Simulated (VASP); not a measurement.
# Si (P6_3/mmc) in VASP: G0W0 quasiparticle levels with PBE

Aim: the G0W0 quasiparticle levels of Si with PBE.

Program: VASP 6.6.1. These are calculated values, not measurements. Logs are shortened: lines on timing, memory, paths and dates and some standing lists are left out, and cuts for length are marked.

### 1 The cell of the first run

The structure is hexagonal, space group P6_3/mmc (No. 194). Conventional cell: a = 3.832 Å, b = 3.832 Å, c = 6.341 Å, α = 90.00°, β = 90.00°, γ = 120.00°. Within 3.1 Å of Si (site symmetry 3m) lie 4 Si at 2.35 to 2.37 Å.

This isn't the form of Si at room conditions, which is diamond.

### 2 G0W0 quasiparticle levels, PBE

Input file POSCAR:

```
Si
1.0
    3.8321296558      0.0000000000      0.0000000000
   -1.9160648279      3.3187216325      0.0000000000
    0.0000000000      0.0000000000      6.3412164343
Si
4
Direct
    0.3333333333      0.6666666667      0.0005609359
    0.6666666667      0.3333333333      0.5005609359
    0.3333333333      0.6666666667      0.3744390641
    0.6666666667      0.3333333333      0.8744390641
```

Input file INCAR.step1:

```
SYSTEM = Si
ALGO = Normal
EDIFF = 1E-8
ENCUT = 500
GGA = PE
ISMEAR = 0
LASPH = .True.
LCHARG = .False.
LREAL = .False.
LWAVE = .True.
NELM = 80
PREC = Accurate
SIGMA = 0.01
```

Input file INCAR.step2:

```
SYSTEM = Si
ALGO = Exact
EDIFF = 1E-8
ENCUT = 500
GGA = PE
ISMEAR = 0
ISTART = 1
LASPH = .True.
LCHARG = .False.
LOPTICS = .True.
LREAL = .False.
LWAVE = .True.
NBANDS = 248
NELM = 1
PREC = Accurate
SIGMA = 0.01
```

Input file INCAR.step3:

```
SYSTEM = Si
ALGO = EVGW0
EDIFF = 1E-8
ENCUT = 500
ENCUTGW = 120.0
GGA = PE
ISMEAR = 0
ISTART = 1
LASPH = .True.
LCHARG = .False.
LREAL = .False.
LWAVE = .False.
NBANDS = 248
NBANDSGW = 16
NELMGW = 1
NOMEGA = 96
OMEGAMAX = 20
PREC = Accurate
PRECFOCK = Fast
SIGMA = 0.01
```

Input file KPOINTS:

```
k-points
0
Gamma
  6 6 2
  0 0 0
```

Potentials or basis: VASP PAW PBE potentials, release 64 (Si_GW).

Launch:

```bash
$ cat potpaw_PBE.64/Si_GW/POTCAR > POTCAR
$ cp INCAR.step1 INCAR
$ mpirun -np 1 vasp_std > vasp.out
$ cp INCAR.step2 INCAR
$ mpirun -np 1 vasp_std > vasp.out
$ cp INCAR.step3 INCAR
$ mpirun -np 1 vasp_std > vasp.out
```

OUTCAR:

```text
SYSTEM = Si
   EDIFF = 1E-8
   ENCUT = 500
   ENCUTGW = 120.0
   GGA = PE
   ISMEAR = 0
   ISTART = 1
   LASPH = .True.
   LREAL = .False.
   NELMGW = 1
   PREC = Accurate
   PRECFOCK = Fast

 ion  position               nearest neighbor table
   1  0.333  0.667  0.001-   4 2.35   4 2.35   4 2.35   3 2.37
   2  0.667  0.333  0.501-   3 2.35   3 2.35   3 2.35   4 2.37
   3  0.333  0.667  0.374-   2 2.35   2 2.35   2 2.35   1 2.37
   4  0.667  0.333  0.874-   1 2.35   1 2.35   1 2.35   2 2.37

  LATTYP: Found a hexagonal cell.
 ALAT       =     3.8321296558
 C/A-ratio  =     1.6547499703

  Lattice vectors:

 A1 = (   3.8321296558,   0.0000000000,   0.0000000000)
 A2 = (  -1.9160648279,   3.3187216325,   0.0000000000)
 A3 = (   0.0000000000,   0.0000000000,   6.3412164343)

Analysis of symmetry for initial positions (statically):
=====================================================================
 Subroutine PRICEL returns:
 Original cell was already a primitive cell.

 Routine SETGRP: Setting up the symmetry group for a
 hexagonal supercell.

 Subroutine GETGRP returns: Found 24 space group operations
 (whereof  6 operations were pure point group operations)
 out of a pool of 24 trial point group operations.

The static configuration has the point symmetry C_3v.
 The point group associated with its full space group is D_6h.

Analysis of symmetry for dynamics (positions and initial velocities):
=====================================================================
 Subroutine PRICEL returns:
 Original cell was already a primitive cell.

 Routine SETGRP: Setting up the symmetry group for a
 hexagonal supercell.

 Subroutine GETGRP returns: Found 24 space group operations
 (whereof  6 operations were pure point group operations)
 out of a pool of 24 trial point group operations.

The dynamic configuration has the point symmetry C_3v.
 The point group associated with its full space group is D_6h.

 Subroutine INISYM returns: Found 24 space group operations
 (whereof  6 operations are pure point group operations),
 and found     1 'primitive' translations

----------------------------------------------------------------------------------------

                                     Primitive cell

  volume of cell :      80.6461

  direct lattice vectors                    reciprocal lattice vectors
     3.832129656  0.000000000  0.000000000     0.260951505  0.150660422  0.000000000
    -1.916064828  3.318721632  0.000000000     0.000000000  0.301320843  0.000000000
     0.000000000  0.000000000  6.341216434     0.000000000  0.000000000  0.157698450

  length of vectors
     3.832129656  3.832129656  6.341216434     0.301320843  0.301320843  0.157698450

  position of ions in fractional coordinates (direct lattice)
     0.333333333  0.666666667  0.000560936
     0.666666667  0.333333333  0.500560936
     0.333333333  0.666666667  0.374439064
     0.666666667  0.333333333  0.874439064

  ion indices of the primitive-cell ions
   primitive index   ion index
                 1           1
                 2           2
                 3           3
                 4           4

----------------------------------------------------------------------------------------

 KPOINTS: k-points

Automatic generation of k-mesh.
 Grid dimensions read from file:
 generate k-points for:    6    6    2

 Generating k-lattice:

  Cartesian coordinates                     Fractional coordinates (reciprocal lattice)
     0.043491917  0.025110070  0.000000000     0.166666667 -0.000000000  0.000000000
     0.000000000  0.050220141  0.000000000     0.000000000  0.166666667  0.000000000
     0.000000000  0.000000000  0.078849225     0.000000000  0.000000000  0.500000000

  Length of vectors
     0.050220141  0.050220141  0.078849225

  Shift w.r.t. Gamma in fractional coordinates (k-lattice)
     0.000000000  0.000000000  0.000000000

 Subroutine IBZKPT returns following result:
 ===========================================

 Found     14 irreducible k-points:

 Following reciprocal coordinates:
            Coordinates               Weight
  0.000000  0.000000  0.000000      1.000000
  0.166667 -0.000000  0.000000      6.000000
  0.333333 -0.000000  0.000000      6.000000
  0.500000 -0.000000  0.000000      3.000000
  0.166667  0.166667  0.000000      6.000000
  0.333333  0.166667  0.000000     12.000000
  0.333333  0.333333  0.000000      2.000000
  0.000000  0.000000  0.500000      1.000000
  0.166667 -0.000000  0.500000      6.000000
  0.333333 -0.000000  0.500000      6.000000
  0.500000 -0.000000  0.500000      3.000000
  0.166667  0.166667  0.500000      6.000000
  0.333333  0.166667  0.500000     12.000000
  0.333333  0.333333  0.500000      2.000000
   k-points           NKPTS =     14   k-points in BZ     NKDIM =     72   number of bands    NBANDS=    248
   number of dos      NEDOS =    301   number of ions     NIONS =      4
   total plane-waves  NPLWV =  37632
   dimension x,y,z NGX =    28 NGY =   28 NGZ =   48
   dimension x,y,z NGXF=    56 NGYF=   56 NGZF=   96
   ions per type =               4
   NGX,Y,Z   is equivalent  to a cutoff of  12.15, 12.15, 12.58 a.u.
   NGXF,Y,Z  is equivalent  to a cutoff of  24.29, 24.29, 25.17 a.u.
 SYSTEM =  Si
   PREC   = accura    normal or accurate (medium, high low for compatibility)
   ISTART =      1    job   : 0-new  1-cont  2-samecut
   ICHARG =      0    charge: 1-file 2-atom 10-const
   ISPIN  =      1    spin polarized calculation?
   LNONCOLLINEAR =      F non collinear calculations
   LSORBIT =      F    spin-orbit coupling
   LASPH  =      T    aspherical Exc in radial PAW
   ENCUT  =  500.0 eV  36.75 Ry    6.06 a.u.   6.99  6.99 11.56*2*pi/ulx,y,z
   NELM   =     60;   NELMIN=  2; NELMDL=  0     # of ELM steps
   EDIFF  = 0.1E-07   stopping-criterion for ELM
   LREAL  =      F    real-space projection
   EDIFFG = 0.1E-06   stopping-criterion for IOM
   NSW    =      0    number of steps for IOM
   IBRION =     -1    ionic relax: 0-MD 1-quasi-New 2-CG
   NFREE  =      0    steps in history (QN), initial steepest desc. (CG)
   ISIF   =      0    stress and relaxation
   ISYM   =      3    0-nonsym 1-usesym 2-fastsym
   POTIM  = 0.5000    time-step for ionic-motion
   TEBEG  =    0.0;   TEEND  =   0.0 temperature during run
   PSTRESS=    0.0 pullay stress
   NELECT =      16.0000    total number of electrons
   NUPDOWN=      -1.0000    fix difference up-down
   EMIN   =  10.00;   EMAX   =-10.00  energy-range for DOS
   EFERMI =   0.00;   METHOD = LEGACY
   ISMEAR =     0;   SIGMA  =   0.01  broadening in eV -4-tet -1-fermi 0-gaus
   EFERMI_NEDOS =   21; number of points for ismear=-14 and -15
   IALGO  =     38    algorithm
   IMIX   =      4    mixing-type and parameters
     AMIX     =   0.40;   BMIX     =  1.00
     AMIX_MAG =   1.60;   BMIX_MAG =  1.00
  volume/ion in A,a.u.               =      20.16       136.06
  Fermi-wavevector in a.u.,A,eV,Ry     =   0.954817  1.804343 12.404107  0.911676
  Thomas-Fermi vector in A             =   2.083599
   LORBIT       =      0    0 simple, 1 ext, 2 COOP (PROOUT), +10 PAW based schemes
   GGA     = PE    functional components
   LHFCALC =     T    Hartree Fock is set to
   PRECFOCK=fast      Normal, Fast or Accurate (Low or Medium for compatibility)
   ENCUT4O =  -1.0   cutoff for four orbital integrals eV
   NKREDX  =     1    reduce k-point grid by
   NKREDY  =     1    reduce k-point grid by
   NKREDZ  =     1    reduce k-point grid by
   AEXX    =    1.0000 exact exchange contribution
   HFSCREEN=    0.0000 screening length (either q_TF or 0.3 A-1)
   HFSCREENC=   0.0000 screening length for correlation (either q_TF or 0.3 A-1)
   ENCUTFOCK=  -1.0 apply spherical cutoff to Coloumb kernel
   IVDW    =     0    specifies the selected vdW correction
   LEPSILON=     F    determine dielectric tensor
   LRPA    =     F    only Hartree local field effects (RPA)
   LRPAFORCE           =     F    calculate RPA forces
   ENCUTGW             = 120.0    cutoff for response function in eV
   ENCUTGWSOFT         =  96.0    soft cutoff for Coulomb kernel in GW response function in eV
   ENCUTLF             =  -1.0    cutoff for local field effects
   NELMGW              =     1    number of iterations in solving QP/BSE equation
   NELMHF              =     1    number of iterations in the inner HF iteration
   NKREDLFX            =     1    NKREDLFY  =   1   NKREDLFZ  =   1
 non-spin polarized calculation
 Gauss-broadening in eV      SIGMA  =   0.01
  energy-cutoff  :      500.00
  volume of cell :       80.65
 maximum number of plane-waves:      2060
 NGX is ok and might be reduce to    28
  NGX = 16; NGY = 16; NGZ = 28
   NGX = 13   NGY = 13   NGZ = 23
 maximum number of plane-waves:       252
 NGX is ok and might be reduce to    14

 QP shifts <psi_nk| G(iteration)W_0 |psi_nk>: iteration 1
 for sc-GW calculations column KS-energies equals QP-energies in previous step
 and V_xc(KS)=  KS-energies - (<T + V_ion + V_H > + <T+V_H+V_ion>^1  + <V_x>^1)

 k-point   1 :       0.0000    0.0000    0.0000
  band No.  KS-energies  QP-energies   sigma(KS)   V_xc(KS)     V^pw_x(r,r')   Z            occupation Imag(sigma)

      1      -6.5310      -6.8949     -11.0078     -10.4502     -17.4999       0.6526       2.0000       1.1553
      2      -4.2574      -4.6612     -11.4397     -10.8416     -16.8973       0.6752       2.0000       0.7976
      3      -1.5598      -1.9913     -10.8157     -10.1820     -14.8692       0.6810       2.0000       0.3914
      4       4.1430       3.6359     -11.7884     -11.1090     -12.9431       0.7463       2.0000       0.0392
      5       4.1430       3.6359     -11.7884     -11.1090     -12.9431       0.7463       2.0000       0.0392
      6       5.2934       4.8425     -11.9290     -11.3326     -12.6177       0.7559       2.0000       0.0308
[... 8 lines left out ...]
     15       9.8202      10.0136      -9.9199     -10.1821      -5.1621       0.7374       0.0000      -0.0983
     16      11.5862      11.8289      -9.2723      -9.5973      -4.3258       0.7465       0.0000      -0.1643

 k-point   2 :       0.1667   -0.0000    0.0000
  band No.  KS-energies  QP-energies   sigma(KS)   V_xc(KS)     V^pw_x(r,r')   Z            occupation Imag(sigma)

      1      -6.2099      -6.5889     -11.0563     -10.4794     -17.3905       0.6570       2.0000       1.1107
      2      -3.9290      -4.3400     -11.4676     -10.8631     -16.7661       0.6799       2.0000       0.7492
      3      -1.4147      -1.8515     -10.9868     -10.3520     -14.9663       0.6882       2.0000       0.3807
      4       2.2704       1.7681     -11.1835     -10.4917     -13.0029       0.7261       2.0000       0.0717
      5       3.5971       3.0834     -11.5801     -10.8871     -12.9113       0.7411       2.0000       0.0429
      6       3.8015       3.3468     -11.8878     -11.2735     -13.1998       0.7402       2.0000       0.0484
[... 8 lines left out ...]
     15      10.9503      11.1347     -10.1454     -10.3978      -4.9953       0.7308       0.0000      -0.1483
     16      11.3269      11.4332      -9.2506      -9.3926      -4.2112       0.7494       0.0000      -0.1602

 k-point   3 :       0.3333   -0.0000    0.0000
  band No.  KS-energies  QP-energies   sigma(KS)   V_xc(KS)     V^pw_x(r,r')   Z            occupation Imag(sigma)

      1      -5.2937      -5.6759     -11.1593     -10.5820     -17.0886       0.6620       2.0000       0.9626
      2      -2.9833      -3.3963     -11.5405     -10.9393     -16.3909       0.6870       2.0000       0.6105
      3      -1.6965      -2.1204     -11.4290     -10.8173     -15.5950       0.6930       2.0000       0.4362
      4       0.7598       0.2413     -10.6178      -9.8824     -13.2581       0.7050       2.0000       0.1430
      5       1.2560       0.7897     -11.7024     -11.0425     -14.3288       0.7067       2.0000       0.1324
      6       2.8803       2.3492     -11.4423     -10.7166     -13.1174       0.7319       2.0000       0.0546
[... 194 lines left out ...]
      1      -3.7591      -4.1597     -11.3841     -10.7944     -16.6060       0.6793       2.0000       0.7278
      2      -3.7591      -4.1597     -11.3841     -10.7944     -16.6060       0.6793       2.0000       0.7278
      3      -1.1943      -1.6338     -11.3711     -10.7380     -15.2708       0.6943       2.0000       0.3638
      4      -1.1943      -1.6338     -11.3711     -10.7380     -15.2708       0.6943       2.0000       0.3638
      5       2.0650       1.5416     -10.9415     -10.2179     -12.8830       0.7233       2.0000       0.0750
      6       2.0650       1.5416     -10.9415     -10.2179     -12.8830       0.7233       2.0000       0.0750
[... 8 lines left out ...]
     15      12.4155      12.5248      -9.9453     -10.0947      -4.2635       0.7315       0.0000      -0.2573
     16      12.4155      12.5248      -9.9453     -10.0947      -4.2635       0.7315       0.0000      -0.2573

 k-point  14 :       0.3333    0.3333    0.5000
  band No.  KS-energies  QP-energies   sigma(KS)   V_xc(KS)     V^pw_x(r,r')   Z            occupation Imag(sigma)

      1      -3.0956      -3.4960     -11.5454     -10.9602     -16.4607       0.6842       2.0000       0.6303
      2      -3.0956      -3.4960     -11.5454     -10.9602     -16.4607       0.6842       2.0000       0.6303
      3      -1.7592      -2.1917     -11.3641     -10.7391     -15.5575       0.6919       2.0000       0.4362
      4      -1.7592      -2.1917     -11.3641     -10.7391     -15.5575       0.6919       2.0000       0.4362
      5       1.1840       0.6516     -10.6095      -9.8609     -13.0023       0.7112       2.0000       0.1128
      6       1.1840       0.6516     -10.6095      -9.8609     -13.0023       0.7112       2.0000       0.1128
[... 8 lines left out ...]
     15      11.9524      12.0007      -9.6910      -9.7562      -4.4749       0.7414       0.0000      -0.1920
     16      11.9524      12.0007      -9.6910      -9.7562      -4.4749       0.7414       0.0000      -0.1920
```

Run time: 9.5 min. Hardware: 1 thread of Intel Xeon 6975P-C (Granite Rapids), shared host; peak memory 1.6 GiB.

Results:

| Property | Result |
| --- | --- |
| Quasiparticle gap | 0.89 eV |
| Least direct quasiparticle gap | 1.61 eV |
| Band gap of the starting levels on the mesh | 0.42 eV |
| Least direct gap of the starting levels on the mesh | 1.03 eV |

Caveat: the k points lie up to 0.50 Å⁻¹ apart; screening cutoff and mesh are small and nothing is extrapolated, so the quasiparticle values aren't converged.

Checking the settings:

The output of the VASP run above holds a warning:

```
Automatic setting of frequency mesh for GW failed. Frequency mesh
properly not suitable for determining QP energies. Consider
increasing number of kpoints.
```

The frequency grid, with NOMEGA = 96 and OMEGAMAX = 20, is too coarse for a Kohn–Sham gap of 0.42 eV. The warning speaks of k-points, but it appears when OMEGAMAX/NOMEGA is more than about half the Kohn–Sham gap, and a denser frequency grid ends it on the same k mesh.

The run was repeated with this line in the INCAR, all else as before:

```
NOMEGA = 192
```

The warning no longer appears. A third run, with NOMEGA = 288, tests whether that is enough.

|  | first run | second run | third run |
| --- | --- | --- | --- |
| quasiparticle gap (eV) | 0.89 | 0.88 | 0.88 |
| least direct quasiparticle gap (eV) | 1.61 | 1.60 | 1.60 |

Here the coarse grid did little harm: the three values of the gap lie within 0.01 eV, and those of the direct gap within 0.01 eV. That could only be known by checking. The k mesh, the bands and the response cutoff are unchanged, so this says nothing about their convergence.

All runs used VASP 6.6.1, the later ones in a build with local bug fixes that don't change this comparison. The second took 34 min on one core of an Intel Xeon Platinum 8375C, on a shared host.
